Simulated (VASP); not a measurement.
# Zn4Te3O (P1) in VASP: relaxation of cell and atoms with PBE

Aim: the relaxation of cell and atoms of Zn4Te3O with PBE.

Everything below comes from runs of VASP 6.6.1. Logs are shortened: lines on timing, memory, paths and dates and some standing lists are left out, and cuts for length are marked.

## 1. The crystal as given

The typed cell holds 8 atoms: a = 5.850 Å, b = 5.844 Å, c = 5.636 Å, α = 89.74°, β = 89.90°, γ = 90.65°.

The cell was built by a generator and needn't be a form met in nature.

## 2. Relaxation of cell and atoms, PBE

The input, INCAR:

```
SYSTEM = Zn4Te3O
ALGO     = Fast           ! electronic algorithm
EDIFF    = 1E-5           ! SCF threshold, eV
EDIFFG   = -0.03          ! ionic threshold
ENCUT    = 520            ! plane-wave cutoff, eV
GGA      = PE             ! functional
IBRION   = 2              ! ionic algorithm
ISIF     = 3              ! what is computed and relaxed
ISMEAR   = 0              ! smearing method
ISYM     = 0            
KPAR     = 2            
LASPH    = .TRUE.         ! aspherical terms in the spheres
LCHARG   = .FALSE.        ! write CHGCAR
LREAL    = Auto         
LWAVE    = .FALSE.        ! write WAVECAR
NELM     = 80             ! most SCF steps
NSW      = 110            ! ionic steps
PREC     = Normal         ! precision mode
SIGMA    = 0.15           ! smearing width, eV
```

The input, KPOINTS:

```
k-points
0
G
  4 4 4
  0 0 0
```

The input, POSCAR:

```
Zn4Te3O
1.0
    5.8496376400     -0.0333724300      0.0051217300
   -0.0333724300      5.8434223500      0.0128684400
    0.0051217300      0.0128684400      5.6364640600
Zn Te O
4 3 1
Direct
    0.2092461100      0.7964081200      0.7787770800
    0.7931742300      0.7801884500      0.2129441800
    0.7934523300      0.2006361200      0.8006155800
    0.2077197100      0.1964062900      0.2127026600
    0.5042966600      0.9999753300      0.5020015300
    0.9904403800      0.4983151000      0.5012677800
    0.4980854500      0.4980078700      0.0053569800
    0.0010338700      0.0022346600      0.0014789000
```

Potentials or basis: VASP PAW PBE potentials, release 64 (Zn, Te, O).

Command:

```
cat potpaw_PBE.64/Zn/POTCAR potpaw_PBE.64/Te/POTCAR potpaw_PBE.64/O/POTCAR > POTCAR
mpirun -np 2 vasp_std > vasp.out
```

OUTCAR:

```text
SYSTEM = Zn4Te3O
   EDIFF = 1E-5
   EDIFFG = -0.03
   ENCUT = 520
   GGA = PE
   IBRION = 2
   ISIF = 3
   ISMEAR = 0
   ISYM = 0
   LASPH = .TRUE.
   LREAL = Auto
   NELM = 80
   NSW = 110
   PREC = Normal

 ion  position               nearest neighbor table
   1  0.209  0.796  0.779-   8 2.13   5 2.60   6 2.66   7 2.75
   2  0.793  0.780  0.213-   8 2.13   6 2.59   7 2.65   5 2.69
   3  0.793  0.201  0.801-   8 2.03   5 2.66   6 2.67   7 2.72
   4  0.208  0.196  0.213-   8 2.04   5 2.65   7 2.70   6 2.73
   5  0.504  1.000  0.502-   1 2.60   4 2.65   3 2.66   2 2.69
   6  0.990  0.498  0.501-   2 2.59   1 2.66   3 2.67   4 2.73
   7  0.498  0.498  0.005-   2 2.65   4 2.70   3 2.72   1 2.75
   8  0.001  0.002  0.001-   3 2.03   4 2.04   2 2.13   1 2.13

IMPORTANT INFORMATION: All symmetrisations will be switched off!
NOSYMM: (Re-)initialisation of all symmetry stuff for point group C_1.

----------------------------------------------------------------------------------------

                                     Primitive cell

  volume of cell :     192.6577

  direct lattice vectors                    reciprocal lattice vectors
     5.849637640 -0.033372430  0.005121730     0.170956470  0.000976698 -0.000157574
    -0.033372430  5.843422350  0.012868440     0.000976698  0.171139030 -0.000391610
     0.005121730  0.012868440  5.636464060    -0.000157574 -0.000391610  0.177417231

  length of vectors
     5.849735077  5.843531815  5.636481077     0.170959333  0.171142265  0.177417733

  position of ions in fractional coordinates (direct lattice)
     0.209246110  0.796408120  0.778777080
     0.793174230  0.780188450  0.212944180
     0.793452330  0.200636120  0.800615580
     0.207719710  0.196406290  0.212702660
     0.504296660  0.999975330  0.502001530
     0.990440380  0.498315100  0.501267780
     0.498085450  0.498007870  0.005356980
     0.001033870  0.002234660  0.001478900

  ion indices of the primitive-cell ions
   primitive index   ion index
                 1           1
                 2           2
                 3           3
                 4           4
                 5           5
                 6           6
                 7           7
                 8           8

----------------------------------------------------------------------------------------

 KPOINTS: k-points

Automatic generation of k-mesh.
 Grid dimensions read from file:
 generate k-points for:    4    4    4

 Generating k-lattice:

  Cartesian coordinates                     Fractional coordinates (reciprocal lattice)
     0.042739118  0.000244175 -0.000039394     0.250000000  0.000000000  0.000000000
     0.000244175  0.042784758 -0.000097902     0.000000000  0.250000000 -0.000000000
    -0.000039394 -0.000097902  0.044354308     0.000000000  0.000000000  0.250000000

  Length of vectors
     0.042739833  0.042785566  0.044354433

  Shift w.r.t. Gamma in fractional coordinates (k-lattice)
     0.000000000  0.000000000  0.000000000

 Subroutine IBZKPT returns following result:
 ===========================================

 Found     36 irreducible k-points:

 Following reciprocal coordinates:
            Coordinates               Weight
  0.000000  0.000000  0.000000      1.000000
  0.250000 -0.000000  0.000000      2.000000
  0.500000 -0.000000  0.000000      1.000000
 -0.000000  0.250000  0.000000      2.000000
  0.250000  0.250000  0.000000      2.000000
  0.500000  0.250000  0.000000      2.000000
[... 16 lines left out ...]
  0.000000 -0.250000  0.250000      2.000000
  0.250000 -0.250000  0.250000      2.000000
 [... further k-points ...]
   k-points           NKPTS =     36   k-points in BZ     NKDIM =     36   number of bands    NBANDS=     43
   number of dos      NEDOS =    301   number of ions     NIONS =      8
   total plane-waves  NPLWV =  41472
   dimension x,y,z NGX =    36 NGY =   36 NGZ =   32
   dimension x,y,z NGXF=    72 NGYF=   72 NGZF=   64
   ions per type =               4   3   1
   NGX,Y,Z   is equivalent  to a cutoff of  10.23, 10.24,  9.44 a.u.
   NGXF,Y,Z  is equivalent  to a cutoff of  20.46, 20.48, 18.88 a.u.
 SYSTEM =  Zn4Te3O
   PREC   = normal    normal or accurate (medium, high low for compatibility)
   ISTART =      0    job   : 0-new  1-cont  2-samecut
   ICHARG =      2    charge: 1-file 2-atom 10-const
   ISPIN  =      1    spin polarized calculation?
   LNONCOLLINEAR =      F non collinear calculations
   LSORBIT =      F    spin-orbit coupling
   LASPH  =      T    aspherical Exc in radial PAW
   ENCUT  =  520.0 eV  38.22 Ry    6.18 a.u.  10.88 10.87 10.48*2*pi/ulx,y,z
   NELM   =     80;   NELMIN=  2; NELMDL= -5     # of ELM steps
   EDIFF  = 0.1E-04   stopping-criterion for ELM
   LREAL  =      T    real-space projection
   EDIFFG = -.3E-01   stopping-criterion for IOM
   NSW    =    110    number of steps for IOM
   IBRION =      2    ionic relax: 0-MD 1-quasi-New 2-CG
   NFREE  =      1    steps in history (QN), initial steepest desc. (CG)
   ISIF   =      3    stress and relaxation
   ISYM   =      0    0-nonsym 1-usesym 2-fastsym
   POTIM  = 0.5000    time-step for ionic-motion
   TEBEG  =    0.0;   TEEND  =   0.0 temperature during run
   PSTRESS=    0.0 pullay stress
   NELECT =      72.0000    total number of electrons
   NUPDOWN=      -1.0000    fix difference up-down
   EMIN   =  10.00;   EMAX   =-10.00  energy-range for DOS
   EFERMI =   0.00;   METHOD = LEGACY
   ISMEAR =     0;   SIGMA  =   0.15  broadening in eV -4-tet -1-fermi 0-gaus
   EFERMI_NEDOS =   21; number of points for ismear=-14 and -15
   IALGO  =     68    algorithm
   IMIX   =      4    mixing-type and parameters
     AMIX     =   0.40;   BMIX     =  1.00
     AMIX_MAG =   1.60;   BMIX_MAG =  1.00
  volume/ion in A,a.u.               =      24.08       162.51
  Fermi-wavevector in a.u.,A,eV,Ry     =   1.179207  2.228379 18.919314  1.390530
  Thomas-Fermi vector in A             =   2.315523
   LORBIT       =      0    0 simple, 1 ext, 2 COOP (PROOUT), +10 PAW based schemes
   GGA     = PE    functional components
   LHFCALC =     F    Hartree Fock is set to
   AEXX    =    0.0000 exact exchange contribution
   IVDW    =     0    specifies the selected vdW correction
   LEPSILON=     F    determine dielectric tensor
   LRPA    =     F    only Hartree local field effects (RPA)
 conjugate gradient relaxation of ions
 non-spin polarized calculation
 RMM-DIIS sequential band-by-band and
 Gauss-broadening in eV      SIGMA  =   0.15
  energy-cutoff  :      520.00
  volume of cell :      192.66
 maximum number of plane-waves:      5208
   NGX = 21   NGY = 21   NGZ = 21

--------------------------------------- Ionic step        1  -------------------------------------------

 number of electron      71.9999975 magnetization

 Free energy of the ion-electron system (eV)
  ---------------------------------------------------
  ext. energy  EPLUGINS =         0.00000000
  ---------------------------------------------------
  free energy    TOTEN  =       -22.89307634 eV

  energy without entropy =      -22.88131414  energy(sigma->0) =      -22.88719524

------------------------ aborting loop because EDIFF is reached ----------------------------------------

  FORCE on cell =-STRESS in cart. coord.  units (eV):
  Direction    XX          YY          ZZ          XY          YZ          ZX
  --------------------------------------------------------------------------------------
  -------------------------------------------------------------------------------------
  Total        0.4721109      0.3881609      1.7751194      0.6954653     -0.7008114      0.5097226
  in kB        3.9261627      3.2280189     14.7622261      5.7836204     -5.8280795      4.2389492
  external PRESSURE =       7.3054692 kB  Pullay stress =       0.0000000 kB
[... 107 lines left out ...]
  FREE ENERGIE OF THE ION-ELECTRON SYSTEM (eV)
  ---------------------------------------------------
  free  energy   TOTEN  =       -22.9570129706 eV

  energy  without entropy=      -22.9467425443  energy(sigma->0) =      -22.95187776

[... ionic steps 4 to 22 ...]

--------------------------------------- Ionic step       23  -------------------------------------------

 number of electron      71.9999915 magnetization

------------------------ aborting loop because EDIFF is reached ----------------------------------------

  FORCE on cell =-STRESS in cart. coord.  units (eV):
  Direction    XX          YY          ZZ          XY          YZ          ZX
  --------------------------------------------------------------------------------------
  -------------------------------------------------------------------------------------
  Total       -0.3464338     -0.3709273     -0.4063571      0.0259621     -0.0205564      0.0302903
  in kB       -2.8294621     -3.0295101     -3.3188794      0.2120429     -0.1678922      0.2473925
  external PRESSURE =      -3.0592839 kB  Pullay stress =       0.0000000 kB
[... 69 lines left out ...]
  energy  without entropy=      -22.9729093759  energy(sigma->0) =      -22.97858885

--------------------------------------- Ionic step       25  -------------------------------------------

 number of electron      71.9999923 magnetization

 Free energy of the ion-electron system (eV)
  ---------------------------------------------------
  ext. energy  EPLUGINS =         0.00000000
  ---------------------------------------------------
  free energy    TOTEN  =       -22.98447700 eV

  energy without entropy =      -22.97312289  energy(sigma->0) =      -22.97879995

 E-fermi :   3.2584     XC(G=0):  -9.2527

 val. band max:        3.1706650631   @ k =   0.5000   0.5000   0.5000
 cond. band min:       3.5787327902   @ k =   0.5000   0.5000   0.2500
 fundamental gap:      0.4080677271
 Fermi energy:         3.2583963619

 k-point     1 :       0.0000    0.0000    0.0000
  band No.  band energies     occupation
      1     -15.1111      2.00000
      2      -8.4436      2.00000
      3      -7.2426      2.00000
      4      -7.2374      2.00000
      5      -3.9335      2.00000
      6      -3.9289      2.00000
[... 1093 lines left out ...]
     42       7.5993      0.00000
     43       7.6260      0.00000

 [... further k-points ...]

------------------------ aborting loop because EDIFF is reached ----------------------------------------

  FORCE on cell =-STRESS in cart. coord.  units (eV):
  Direction    XX          YY          ZZ          XY          YZ          ZX
  --------------------------------------------------------------------------------------
  -------------------------------------------------------------------------------------
  Total       -0.0393732     -0.0457677     -0.1165921      0.0091145      0.0138469      0.0097695
  in kB       -0.3235528     -0.3761005     -0.9581066      0.0748989      0.1137885      0.0802819
  external PRESSURE =      -0.5525866 kB  Pullay stress =       0.0000000 kB
[... 23 lines left out ...]
  FREE ENERGIE OF THE ION-ELECTRON SYSTEM (eV)
  ---------------------------------------------------
  free  energy   TOTEN  =       -22.9844770049 eV

  energy  without entropy=      -22.9731228872  energy(sigma->0) =      -22.97879995

 reached required accuracy - stopping structural energy minimisation
```

Run time: 18 min. Hardware: 2 MPI ranks of Intel Xeon Platinum 8488C (Sapphire Rapids), shared host; peak memory 0.32 GiB.

What came out:

```yaml
Free_energy: -22.9845 eV
Relaxed_volume: 24.37 Å³/atom
Relaxed_cell: a = 5.793 Å, b = 5.797 Å, c = 5.806 Å, α = 90.12°, β = 89.92°, γ = 90.07°
Space_group_after_relaxing_to_0.05_Å: P-43m (No. 215)
Energy_gained_by_relaxing: 11.4 meV/atom
Ionic_steps: 25
Pressure_after_relaxing: -0.1 GPa
Largest_force_after_relaxing: 0.030 eV/Å
Band_gap_on_the_k_mesh: none (metal or under the smearing width)
```

Forces on the atoms (eV/Å):
```
Zn  -0.006 -0.020  0.021
Zn  -0.005  0.006 -0.007
Zn  -0.006 -0.007 -0.027
Zn   0.016  0.002  0.004
Te  -0.019 -0.008  0.010
Te   0.010  0.006  0.004
Te   0.008  0.016  0.003
O    0.002  0.005 -0.007
```

The path:
| step | energy change (eV) | largest force (eV/Å) | pressure (GPa) | volume (Å³) |
| --- | --- | --- | --- | --- |
| 1 | 0.0000 | 0.4788 | 0.73 | 192.66 |
| 2 | -0.0589 | 0.2743 | -0.16 | 195.72 |
| 3 | -0.0639 | 0.1701 | -0.80 | 198.10 |
| 4 | -0.0659 | 0.2028 | -0.76 | 197.40 |
| 5 | -0.0821 | 0.0883 | -0.09 | 194.80 |
| 6 | -0.0826 | 0.1006 | 0.19 | 193.83 |
| 7 | -0.0828 | 0.0916 | 0.16 | 194.10 |
| 8 | -0.0872 | 0.0599 | 0.17 | 194.40 |
| 9 | -0.0875 | 0.0706 | 0.00 | 194.54 |
| 10 | -0.0875 | 0.0679 | 0.08 | 194.52 |
| 11 | -0.0888 | 0.0553 | 0.08 | 195.04 |
| 12 | -0.0871 | 0.0692 | -0.47 | 196.58 |
| 13 | -0.0891 | 0.0461 | -0.33 | 195.73 |
| 14 | -0.0892 | 0.0455 | -0.26 | 195.54 |
| 15 | -0.0899 | 0.0385 | -0.20 | 195.33 |
| 16 | -0.0908 | 0.0614 | -0.22 | 194.74 |
| 17 | -0.0908 | 0.0353 | -0.04 | 194.03 |
| 18 | -0.0905 | 0.0343 | 0.30 | 193.68 |
| 19 | -0.0907 | 0.0364 | 0.17 | 193.93 |
| 20 | -0.0908 | 0.0359 | 0.20 | 193.98 |
| 21 | -0.0908 | 0.0358 | 0.18 | 194.01 |
| 22 | -0.0914 | 0.0289 | 0.20 | 194.55 |
| 23 | -0.0896 | 0.0233 | -0.31 | 196.17 |
| 24 | -0.0912 | 0.0245 | -0.22 | 195.29 |
| 25 | -0.0914 | 0.0299 | -0.06 | 194.97 |

Final structure:
```cif
data_structure
_symmetry_space_group_name_H-M 'P 1'
_symmetry_Int_Tables_number 1
_cell_length_a 5.7928
_cell_length_b 5.7972
_cell_length_c 5.8057
_cell_angle_alpha 90.120
_cell_angle_beta 89.924
_cell_angle_gamma 90.067
_cell_volume 194.97
loop_
_atom_site_label
_atom_site_type_symbol
_atom_site_fract_x
_atom_site_fract_y
_atom_site_fract_z
_atom_site_occupancy
Zn1 Zn 0.21129 0.78688 0.78779 1
Zn2 Zn 0.78920 0.78479 0.21210 1
Zn3 Zn 0.78993 0.20668 0.79533 1
Zn4 Zn 0.20962 0.20680 0.21309 1
Te1 Te 0.50175 0.99848 0.50122 1
Te2 Te 0.99743 0.49579 0.50214 1
Te3 Te 0.49795 0.49696 0.00133 1
O1 O 0.00030 0.99579 0.00213 1
```

The «fundamental gap» in VASP's log is the distance between the sampled levels on either side of the Fermi energy, which even a metal has on a finite mesh.

A closer look at the VASP input:

There is a warning in the output of the VASP run above:

```
You have a (more or less) 'small supercell' and for smaller cells
it is recommended to use the reciprocal-space projection scheme!
The real-space optimization is not efficient for small cells and it
is also less accurate ...
Therefore, set LREAL=.FALSE. in the INCAR file.
```

LREAL = Auto evaluates the projectors on a real-space grid. That approximation is meant to save time in large cells, and LREAL = .FALSE. avoids its error.

The run was repeated with this line in the INCAR, all else as before:

```
LREAL = .FALSE.
```

The warning no longer appears.

|  | first run | second run |
| --- | --- | --- |
| energy per atom, σ → 0 (eV) | -2.8723 | -2.8719 |
| relaxed volume per atom (Å³) | 24.37 | 24.31 |
| relaxed length of the first cell vector (Å) | 5.793 | 5.789 |
| relaxed length of the second cell vector (Å) | 5.797 | 5.791 |
| relaxed length of the third cell vector (Å) | 5.806 | 5.801 |

Here the values hardly move, which could only be known by checking.

Both runs used VASP 6.6.1, the later one in a build with local bug fixes. The second took 11 min on one core of an Intel Xeon 6975P-C, on a shared host.
